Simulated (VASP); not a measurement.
# SnSe2: GW quasiparticle gap, part 3 of 5

How does the gap of SnSe2 change from the starting functional to GW? The cell is of the CdI2 type, one of the forms listed for this formula. The start is a cell from a database of measured crystal structures.

VASP 6.6.1, plane waves and PAW; the level of theory is named at each step.

So far, gap on the k-mesh (eV): step 4 (empty bands) 0.666.

## (5) G0W0, ENCUTGW 80, bands in the sums 128

This step: G0W0 on LDA; plane waves and PAW (Sn_d_GW, Se_GW) (VASP 6.6.1).

G0W0 keeps orbitals and screening fixed and shifts each of the lowest NBANDSGW levels once.

File INCAR:

```
SYSTEM = SnSe2
PREC = Accurate
ENCUT = 300
ISMEAR = 0
SIGMA = 0.01
LREAL = .FALSE.
GGA = CA
NBANDS = 128
ALGO = EVGW0
NELMGW = 1
ENCUTGW = 80
NOMEGA = 48
PRECFOCK = Fast
NBANDSGW = 24
LWAVE = .FALSE.
LCHARG = .FALSE.
```

File POSCAR:

```
SnSe2
1.0
    3.8110000000      0.0000000000      0.0000000000
   -1.9055000000      3.3004228138      0.0000000000
    0.0000000000      0.0000000000      6.1360000000
Sn Se
1 2
Direct
    0.0000000000      0.0000000000      0.0000000000
    0.6666666667      0.3333333333      0.7425351585
    0.3333333333      0.6666666667      0.2574648415
```

File KPOINTS:

```
Automatic mesh
0
Gamma
6 6 4
0 0 0
```

PAW data sets: Sn_d_GW and Se_GW (LDA family, release 64).

The run is started by

```
$ mpirun -np 4 vasp_std
```

What it wrote:

```text
[banner, memory and clock lines left out]
running    4 mpi-ranks, on    1 nodes
 distrk:  each k-point on    4 cores,    1 groups
 distr:  one band on    1 cores,    4 groups

 POSCAR found type information on POSCAR SnSe
 POSCAR found :  2 types and       3 ions
|                                                                             |
|           W    W    AA    RRRRR   N    N  II  N    N   GGGG   !!!           |
|           W    W   A  A   R    R  NN   N  II  NN   N  G    G  !!!           |
|           W    W  A    A  R    R  N N  N  II  N N  N  G       !!!           |
|           W WW W  AAAAAA  RRRRR   N  N N  II  N  N N  G  GGG   !            |
|           WW  WW  A    A  R   R   N   NN  II  N   NN  G    G                |
|           W    W  A    A  R    R  N    N  II  N    N   GGGG   !!!           |
|                                                                             |
|     The default for ENCUTGWSOFT is different in this version of VASP.       |
|     please manually set ENCUTGWSOFT =80 in the INCAR file.                  |
|                                                                             |

 LDA part: xc-table for (Slater(with rela. corr.)+CA(PZ))
 , standard interpolation
 found WAVECAR, reading the header
 POSCAR, INCAR and KPOINTS ok, starting setup
 FFT: planning ... GRIDC
 FFT: planning ... GRID_SOFT
 FFT: planning ... GRID
 reading WAVECAR
 the WAVECAR file was read successfully
 initial charge from wavefunction
 available memory per node:    181.18 GB, setting MAXMEM to    185528

 The Fermi energy was updated, please check that it is located mid-gap
 values below the HOMO (VB) or above the LUMO (CB) will cause erroneous energies
 E-fermi :   3.5857

 calculate exact exchange contribution
 the WAVEDER file was read successfully
|                                                                             |
|           W    W    AA    RRRRR   N    N  II  N    N   GGGG   !!!           |
|           W    W   A  A   R    R  NN   N  II  NN   N  G    G  !!!           |
|           W    W  A    A  R    R  N N  N  II  N N  N  G       !!!           |
|           W WW W  AAAAAA  RRRRR   N  N N  II  N  N N  G  GGG   !            |
|           WW  WW  A    A  R   R   N   NN  II  N   NN  G    G                |
|           W    W  A    A  R    R  N    N  II  N    N   GGGG   !!!           |
|                                                                             |
|     Automatic setting of frequency mesh for GW failed. Frequency mesh       |
|     properly not suitable for determining QP energies. Consider             |
|     increasing number of kpoints.                                           |
|                                                                             |

energies w=
    0.000    0.000    0.320    0.000    0.639    0.000    0.956    0.000
    1.268    0.000    1.576    0.000    1.879    0.000    2.176    0.000
    2.468    0.000    2.754    0.000    3.035    0.000    3.312    0.000
    3.584    0.000    3.854    0.000    4.121    0.000    4.387    0.000
    4.653    0.000    4.920    0.000    5.189    0.000    5.461    0.000
    5.738    0.000    6.022    0.000    6.314    0.000    6.616    0.000
    6.931    0.000    7.260    0.000    7.608    0.000    7.978    0.000
    8.374    0.000    8.801    0.000    9.266    0.000    9.775    0.000
   10.340    0.000   10.971    0.000   11.687    0.000   12.507    0.000
   13.460    0.000   14.585    0.000   15.935    0.000   17.593    0.000
   19.677    0.000   22.379    0.000   26.021    0.000   31.192    0.000
   39.090    0.000   52.603    0.000   80.881    0.000  176.487    0.000
 responsefunction array rank=     136
 LDA part: xc-table for (Slater(with rela. corr.)+CA(PZ))
 , standard interpolation

 min. memory requirement per mpi rank    297.8 MB, per node   1191.2 MB

 allocating  12 responsefunctions rank=   136
 shmem allocating  48 responsefunctions rank=   136
 response function shared by NCSHMEM nodes    1
 Doing           12  frequencies on each core in blocks of           48
NQ=   1    0.0000    0.0000    0.0000,
|.........|.........|.........|.........|.........|.........|.........|.........
 performed        578000 updates of chi_q(r,r)
[... 29 lines left out ...]
NQ=   9    0.1667   -0.0000    0.2500,
|.........|.........|.........|.........|.........|.........|.........|.........
 performed       8618000 updates of chi_q(r,r)
 total number of BLAS operations       1092.99 Gflops
NQ=  10    0.0000    0.1667    0.2500,
|.........|.........|.........|.........|.........|.........|.........|.........
 performed       9736000 updates of chi_q(r,r)
 total number of BLAS operations       1228.38 Gflops
NQ=  11    0.3333    0.0000    0.2500,
|.........|.........|.........|.........|.........|.........|.........|.........
 performed      10866000 updates of chi_q(r,r)
 total number of BLAS operations       1369.75 Gflops
NQ=  12    0.0000    0.3333    0.2500,
|.........|.........|.........|.........|.........|.........|.........|.........
 performed      11984000 updates of chi_q(r,r)
 total number of BLAS operations       1509.59 Gflops
NQ=  13    0.5000    0.0000    0.2500,
|.........|.........|.........|.........|.........|.........|.........|.........
 performed      13114000 updates of chi_q(r,r)
 total number of BLAS operations       1657.83 Gflops
NQ=  14    0.1667    0.1667    0.2500,
|.........|.........|.........|.........|.........|.........|.........|.........
 performed      14429000 updates of chi_q(r,r)
 total number of BLAS operations       1827.55 Gflops
NQ=  15    0.3333    0.1667    0.2500,
|.........|.........|.........|.........|.........|.........|.........|.........
 performed      15744000 updates of chi_q(r,r)
 total number of BLAS operations       1994.60 Gflops
NQ=  16   -0.1667    0.5000    0.2500,
|.........|.........|.........|.........|.........|.........|.........|.........
 performed      17059000 updates of chi_q(r,r)
 total number of BLAS operations       2161.65 Gflops
NQ=  17    0.3333    0.3333    0.2500,
|.........|.........|.........|.........|.........|.........|.........|.........
 performed      17833000 updates of chi_q(r,r)
 total number of BLAS operations       2260.03 Gflops
NQ=  18    0.0000    0.0000    0.5000,
|.........|.........|.........|.........|.........|.........|.........|.........
 performed      18411000 updates of chi_q(r,r)
 total number of BLAS operations       2322.26 Gflops
NQ=  19    0.1667   -0.0000    0.5000,
|.........|.........|.........|.........|.........|.........|.........|.........
 performed      19541000 updates of chi_q(r,r)
 total number of BLAS operations       2456.92 Gflops
NQ=  20    0.3333    0.0000    0.5000,
|.........|.........|.........|.........|.........|.........|.........|.........
 performed      20671000 updates of chi_q(r,r)
 total number of BLAS operations       2596.04 Gflops
NQ=  21    0.5000    0.0000    0.5000,
|.........|.........|.........|.........|.........|.........|.........|.........
 performed      21476000 updates of chi_q(r,r)
 total number of BLAS operations       2695.11 Gflops
NQ=  22    0.1667    0.1667    0.5000,
|.........|.........|.........|.........|.........|.........|.........|.........
 performed      22606000 updates of chi_q(r,r)
 total number of BLAS operations       2834.23 Gflops
NQ=  23    0.3333    0.1667    0.5000,
|.........|.........|.........|.........|.........|.........|.........|.........
 performed      23921000 updates of chi_q(r,r)
 total number of BLAS operations       3001.28 Gflops
NQ=  24    0.3333    0.3333    0.5000,
|.........|.........|.........|.........|.........|.........|.........|.........
 performed      24621000 updates of chi_q(r,r)
 total number of BLAS operations       3074.15 Gflops
 resolving degeneracies of screened two electron integrals

 calculate QP shifts <psi_nk| G(iteration)W_0 |psi_nk>: iteration 1
 entering main loop
```

The job ended after 12 min (4 MPI ranks of AMD EPYC 7R43, shared host; peak memory 1.1 GiB).

Parts of OUTCAR (step 5):

```text
   k-points           NKPTS =     24   k-points in BZ     NKDIM =    144   number of bands    NBANDS=    128

   NELECT =      26.0000    total number of electrons

 E-fermi :   3.5857

 QP shifts <psi_nk| G(iteration)W_0 |psi_nk>: iteration 1
 for sc-GW calculations column KS-energies equals QP-energies in previous step
 and V_xc(KS)=  KS-energies - (<T + V_ion + V_H > + <T+V_H+V_ion>^1  + <V_x>^1)
 k-point   1 :       0.0000    0.0000    0.0000
  band No.  KS-energies  QP-energies   sigma(KS)   V_xc(KS)     V^pw_x(r,r')   Z            occupation Imag(sigma)
    ...
     10       2.7155       2.6521     -12.5249     -12.4380     -14.3501       0.7308       2.0000       0.1318
     11       2.9783       2.9381     -12.4649     -12.4094     -14.1986       0.7248       2.0000       0.1265
     12       2.9783       2.9381     -12.4649     -12.4094     -14.1986       0.7248       2.0000       0.1265
     13       3.2114       3.1683     -12.6107     -12.5517     -14.4163       0.7308       2.0000       0.1223
     14       4.1055       4.7506     -10.9243     -11.7621      -8.1868       0.7701       0.0000      -0.0350
     15       6.2235       6.7855      -9.7231     -10.4473      -5.9582       0.7760       0.0000      -0.0838
     16       7.8552       8.5216     -10.5342     -11.4097      -6.2888       0.7612       0.0000      -0.1500
     17       7.8552       8.5216     -10.5342     -11.4097      -6.2888       0.7612       0.0000      -0.1500
    ...

 k-point   2 :       0.1667   -0.0000    0.0000
  band No.  KS-energies  QP-energies   sigma(KS)   V_xc(KS)     V^pw_x(r,r')   Z            occupation Imag(sigma)
    ...
     10       1.7235       1.6509     -11.8900     -11.7899     -13.8735       0.7262       2.0000       0.1850
     11       1.8983       1.7996     -12.2034     -12.0669     -14.2658       0.7237       2.0000       0.1732
     12       3.2420       3.1848     -12.5454     -12.4670     -14.3178       0.7298       2.0000       0.1201
     13       3.2515       3.2201     -12.6114     -12.5682     -14.2733       0.7291       2.0000       0.1153
     14       5.4293       6.0698     -11.6300     -12.4869      -8.5811       0.7475       0.0000      -0.0725
     15       6.8570       7.4586      -9.8655     -10.6422      -5.9831       0.7746       0.0000      -0.0984
     16       7.9377       8.6053     -10.3782     -11.2549      -6.2997       0.7615       0.0000      -0.1409
     17       8.2554       8.9400     -10.6209     -11.5317      -6.2828       0.7516       0.0000      -0.1668
    ...

[... 7 parts as in an earlier step ...]

[... 8 further parts left out ...]
```

Numbers from this step:

```
quasiparticle gap on the mesh                 : 1.175 eV
smallest direct quasiparticle gap on the mesh : 1.582 eV
gap of the starting orbitals on the mesh      : 0.6662 eV
```

GW takes the gap from 0.666 to 1.175 eV. The mesh misses a band edge: at the starting level the path gave a gap 0.19 eV smaller. Spin-orbit coupling is left out. The value holds for 128 bands, ENCUTGW = 80 eV and this mesh, and isn't shown to be converged in them. VASP warns that the automatic setting of its frequency mesh failed and advises more k points, so the value is in doubt.

## (6) Empty bands

This step: LDA; plane waves and PAW (Sn_d_GW, Se_GW) (VASP 6.6.1).

The empty bands are made again, for the run that follows.

File INCAR:

```
SYSTEM = SnSe2
PREC = Accurate
ENCUT = 300
ISMEAR = 0
SIGMA = 0.01
LREAL = .FALSE.
GGA = CA
NBANDS = 232
ALGO = Exact
NELM = 1
LWAVE = .TRUE.
LCHARG = .FALSE.
LOPTICS = .TRUE.
NEDOS = 1000
CSHIFT = 0.1
```

POSCAR is that of step 5.

KPOINTS is that of step 5.

The run is started by

```
$ mpirun -np 4 vasp_std
```

What it wrote:

```text
[banner, memory and clock lines left out]
running    4 mpi-ranks, on    1 nodes
[...]
LDA part: xc-table for (Slater(with rela. corr.)+CA(PZ))
 , standard interpolation
 found WAVECAR, reading the header
  number of bands has changed, file:    19 present:   232
  trying to continue reading WAVECAR, but it might fail
 POSCAR, INCAR and KPOINTS ok, starting setup
[...]
reading WAVECAR
 random initialization beyond band           19
 the WAVECAR file was read successfully
 initial charge from wavefunction
 entering main loop
       N       E                     dE             d eps       ncg     rms          rms(c)
DIA:   1    -0.137567036057E+02   -0.13757E+02    0.00000E+00     0   0.000E+00
   1 F= -.13756704E+02 E0= -.13756704E+02  d E =-.226023E-64
 writing wavefunctions
 optical routines
 imaginary and real dielectric function
 recalculating local potential from charge density
 direction            1
 direction            2
 direction            3
```

Wall time 21 s (4 MPI ranks); peak memory 0.94 GiB; 81 s of CPU time.

From OUTCAR (step 6):

```text
  Total       -0.5930335     -0.5930335     -0.7376640     -0.0000000      0.0000000     -0.0000000
  in kB      -12.3110734    -12.3110734    -15.3135284     -0.0000000      0.0000000     -0.0000000
  external PRESSURE =     -13.3118917 kB  Pullay stress =       0.0000000 kB

 POSITION                                       TOTAL-FORCE (eV/Angst)
 -----------------------------------------------------------------------------------
      0.00000      0.00000      0.00000        -0.000000      0.000000     -0.000000
      1.90550      1.10014      4.55620         0.000000     -0.000000      0.018666
     -0.00000      2.20028      1.57980        -0.000000      0.000000     -0.018666
 -----------------------------------------------------------------------------------
    total drift:                                0.000000      0.000000      0.000000

  FREE ENERGIE OF THE ION-ELECTRON SYSTEM (eV)
  ---------------------------------------------------
  free  energy   TOTEN  =       -13.7567036057 eV

  energy  without entropy=      -13.7567036057  energy(sigma->0) =      -13.75670361

[... 1 part as in an earlier step ...]

[... 2 further parts left out ...]
[key lines of the parts left out:]
E-fermi :   3.3712
```

WAVECAR now holds 232 bands for 26 electrons.

## (7) G0W0, ENCUTGW 120, bands in the sums 232

This step: G0W0 on LDA; plane waves and PAW (Sn_d_GW, Se_GW) (VASP 6.6.1).

ENCUTGW rises to 120 eV and the bands with it, to about the number of plane waves under that cutoff.

File INCAR:

```
SYSTEM = SnSe2
PREC = Accurate
ENCUT = 300
ISMEAR = 0
SIGMA = 0.01
LREAL = .FALSE.
GGA = CA
NBANDS = 232
ALGO = EVGW0
NELMGW = 1
ENCUTGW = 120
NOMEGA = 48
PRECFOCK = Fast
NBANDSGW = 24
LWAVE = .FALSE.
LCHARG = .FALSE.
```

POSCAR is that of step 6.

KPOINTS is that of step 6.

The run is started by

```
$ mpirun -np 4 vasp_std
```

What it wrote:

```text
[banner, memory and clock lines left out]
running    4 mpi-ranks, on    1 nodes
[...]
|                                                                             |
|           W    W    AA    RRRRR   N    N  II  N    N   GGGG   !!!           |
|           W    W   A  A   R    R  NN   N  II  NN   N  G    G  !!!           |
|           W    W  A    A  R    R  N N  N  II  N N  N  G       !!!           |
|           W WW W  AAAAAA  RRRRR   N  N N  II  N  N N  G  GGG   !            |
|           WW  WW  A    A  R   R   N   NN  II  N   NN  G    G                |
|           W    W  A    A  R    R  N    N  II  N    N   GGGG   !!!           |
|                                                                             |
|     The default for ENCUTGWSOFT is different in this version of VASP.       |
|     please manually set ENCUTGWSOFT =120 in the INCAR file.                 |
|                                                                             |

 LDA part: xc-table for (Slater(with rela. corr.)+CA(PZ))
[...]
total number of BLAS operations      15487.00 Gflops
NQ=  20    0.3333    0.0000    0.5000,
|.........|.........|.........|.........|.........|.........|.........|.........
 performed      38272000 updates of chi_q(r,r)
 total number of BLAS operations      16340.76 Gflops
NQ=  21    0.5000    0.0000    0.5000,
|.........|.........|.........|.........|.........|.........|.........|.........
 performed      39771000 updates of chi_q(r,r)
 total number of BLAS operations      16964.25 Gflops
NQ=  22    0.1667    0.1667    0.5000,
|.........|.........|.........|.........|.........|.........|.........|.........
 performed      41860000 updates of chi_q(r,r)
 total number of BLAS operations      17863.95 Gflops
NQ=  23    0.3333    0.1667    0.5000,
|.........|.........|.........|.........|.........|.........|.........|.........
 performed      44283000 updates of chi_q(r,r)
 total number of BLAS operations      18871.82 Gflops
NQ=  24    0.3333    0.3333    0.5000,
|.........|.........|.........|.........|.........|.........|.........|.........
 performed      45592000 updates of chi_q(r,r)
 total number of BLAS operations      19416.58 Gflops
 resolving degeneracies of screened two electron integrals

 calculate QP shifts <psi_nk| G(iteration)W_0 |psi_nk>: iteration 1
 entering main loop
[key lines of the parts left out:]
E-fermi :   3.5857
```

Run time: 24 min. Hardware: 4 MPI ranks; peak memory 1.6 GiB; 1.6 h of CPU time.

Parts of OUTCAR (step 7):

```text
 QP shifts <psi_nk| G(iteration)W_0 |psi_nk>: iteration 1
 for sc-GW calculations column KS-energies equals QP-energies in previous step
 and V_xc(KS)=  KS-energies - (<T + V_ion + V_H > + <T+V_H+V_ion>^1  + <V_x>^1)
 k-point   1 :       0.0000    0.0000    0.0000
  band No.  KS-energies  QP-energies   sigma(KS)   V_xc(KS)     V^pw_x(r,r')   Z            occupation Imag(sigma)
    ...
     10       2.7155       2.4272     -12.8339     -12.4380     -14.3501       0.7283       2.0000       0.1473
     11       2.9783       2.7240     -12.7615     -12.4094     -14.1986       0.7220       2.0000       0.1395
     12       2.9783       2.7240     -12.7615     -12.4094     -14.1986       0.7220       2.0000       0.1395
     13       3.2114       2.9382     -12.9268     -12.5517     -14.4163       0.7282       2.0000       0.1381
     14       4.1055       4.5360     -11.2017     -11.7621      -8.1868       0.7682       0.0000      -0.0026
     15       6.2235       6.6274      -9.9260     -10.4473      -5.9582       0.7748       0.0000      -0.0593
     16       7.8552       8.3165     -10.8025     -11.4097      -6.2888       0.7598       0.0000      -0.1061
     17       7.8552       8.3165     -10.8025     -11.4097      -6.2888       0.7598       0.0000      -0.1061
    ...

[... 1 part as in an earlier step ...]

[... 2 further parts left out ...]
[key lines of the parts left out:]
E-fermi :   3.5857
```

The gap is now 1.195 eV, +19 meV against the GW run before. The mesh misses a band edge: at the starting level the path gave a gap 0.19 eV smaller. Spin-orbit coupling is left out. VASP warns that the automatic setting of its frequency mesh failed and advises more k points, so the value is in doubt.

## Does the coarse frequency grid matter?

One thing was left open. The log of the run of step 7 says:

```text
|     Automatic setting of frequency mesh for GW failed. Frequency mesh       |
|     properly not suitable for determining QP energies. Consider             |
|     increasing number of kpoints.                                           |
```

The input set NOMEGA = 48 and nothing else about the grid, which reaches 176 eV with a spacing of 0.56 eV near 10 eV. Its first step, 0.32 eV, is too large beside a starting gap of 0.67 eV. The warning suggests more k points, but the grid itself can be refined on the same mesh. A coarse grid also brings a wide broadening, because the default CSHIFT goes as OMEGAMAX/NOMEGA, and that shifts the quasiparticle levels.

The rerun takes more frequencies, sets the end of the grid's dense part (OMEGAMAX), and fixes CSHIFT so that grid and broadening can be tested one at a time. After a fresh ground state and empty bands, the GW step runs with these changes:

```diff
-NOMEGA = 48
+NOMEGA = 384
+KPAR = 2
+MAXMEM = 1400
+OMEGAMAX = 30
+CSHIFT = 0.2
```

MAXMEM only caps each rank's memory and KPAR shares the k points among the ranks. All runs of the test:

| run | NOMEGA | OMEGAMAX (eV) | CSHIFT (eV) | spacing near 10 eV (eV) | grid warning | gap (eV) | wall time |
| --- | --- | --- | --- | --- | --- | --- | --- |
| first run | 48 | default | default | 0.56 | yes | 1.195 | 24 min |
| the same again | 48 | default | default | 0.56 | yes | 1.195 | 5.9 min |
| test | 192 | 30 | 0.4 | 0.26 | no | 1.211 | 6.9 min |
| test | 192 | 30 | 0.2 | 0.26 | no | 1.189 | 6.8 min |
| rerun | 384 | 30 | 0.2 | 0.15 | no | 1.190 | 7.4 min |

Doubling the grid from 192 to 384 points moves the gap by 1 meV, and the warning is gone. Halving the broadening from 0.4 to 0.2 eV moves it by 22 meV. The rerun is thus converged in the frequency integration to about 0.02 eV. The first run was on 4 MPI ranks of AMD EPYC 7R43 (Zen 3), shared host. The new runs used another build of VASP 6.6.1, on 16 MPI ranks of AMD EPYC (Zen 4) in a virtual machine, shared host.

Each of these GW runs was repeated in this way:

| run | first gap (eV) | rerun (eV) | change (eV) | direct gap (eV) | NOMEGA | last doubling (eV) | wall time, on various hosts |
| --- | --- | --- | --- | --- | --- | --- | --- |
| G0W0 on LDA, 128 bands, ENCUTGW 80 eV (step 5) | 1.175 | 1.171 | -0.004 | 1.582 → 1.574 | 48 → 384 | +0.007 | 12 min (4 ranks) → 6.5 min (16 ranks) |
| G0W0 on LDA, 232 bands, ENCUTGW 120 eV (step 7) | 1.195 | 1.190 | -0.005 | 1.598 → 1.588 | 48 → 384 | +0.001 | 24 min (4 ranks) → 7.4 min (16 ranks) |

The largest change is 0.005 eV, so the coarse grid happened to matter little for the gaps themselves, which only the reruns could show. Differences between these gaps change by up to 0.001 eV. The reruns keep the bands, response cutoff and k mesh of the first, so they say nothing about convergence in those.

(Part 3 of 5 ends here.)

[Lines on the potential files, build, host, timing and source positions are cut from VASP's logs without a mark.]

[Logs are printed without paths, hosts, clocks, repeated set-up lines and the standing remarks that a program may print on its own settings, such as how far it seeks lower states.]

[Hosts, paths, dates, database ids (printed as entryN), source tags and the programs' standing remarks are cut or masked in the printed files.]

[Pressures printed for these runs are not shown converged in the cutoff: they can be off by several GPa and have the wrong sign.]
